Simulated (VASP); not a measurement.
MgC2, 6 atoms in the cell. Symmetry: P4_2/mnm, No. 136, tetragonal system. The conventional cell has a = 3.951 Å, b = 3.951 Å, c = 5.087 Å, α = 90.00°, β = 90.00°, γ = 90.00°. Within 2.9 Å of Mg (site symmetry mmm) lie 10 C at 2.17 to 2.86 Å. C (site symmetry m2m) has 1 C at 1.26 Å within 1.7 Å. 

- Program: VASP 6.6.1
- Task: single point
- Functional: PBE
- Potentials or basis: VASP PAW PBE potentials, release 64 (Mg_sv, C)
- Cutoff: 600 eV
- k mesh: 5 × 5 × 5
- Occupations: fermi-dirac, width 0.05 eV
- Spin: no spin polarisation
- Dipole correction: no
- Further INCAR settings: ALGO = Normal; EDIFF = 1e-06; NBANDS = 27

Potentials or basis: VASP PAW PBE potentials, release 64 (Mg_sv, C).

Command:

```bash
$ cat potpaw_PBE.64/Mg_sv/POTCAR potpaw_PBE.64/C/POTCAR > POTCAR
$ mpirun -np 1 vasp_std > vasp.out
```

Hardware: 1 thread of Intel(R) Xeon(R) 6975P-C (Granite Rapids), with other jobs on the host.

Task: Estimate the wall time of this run.

Result: It took 18 s on 1 thread of Intel(R) Xeon(R) 6975P-C (Granite Rapids) (shared host), peak memory 0.2 GiB. Counts: scf iterations 13, k points 18.

A closer look at the VASP input:

A setting needs another look in the VASP run above. ENCUT = 600 eV leaves little margin over the default cutoff (ENMAX) of the Mg_sv potential. An incomplete basis shows most in the stress, where it acts as a false pressure (Pulay stress), and so also in a relaxed cell. The usual choice for stresses is about 1.3 times the largest ENMAX.

The run was repeated with this line in the INCAR, and nothing else changed:

```
ENCUT = 650
```

|  | first run | second run |
| --- | --- | --- |
| pressure (GPa) | -1.37 | -1.55 |

Here the changes are small in absolute terms, which could only be known by checking.

Both runs used VASP 6.6.1, the later one in a build with local bug fixes that don't change this comparison. The second took 26 s on one core of an Intel Xeon 6975P-C, on a shared host.
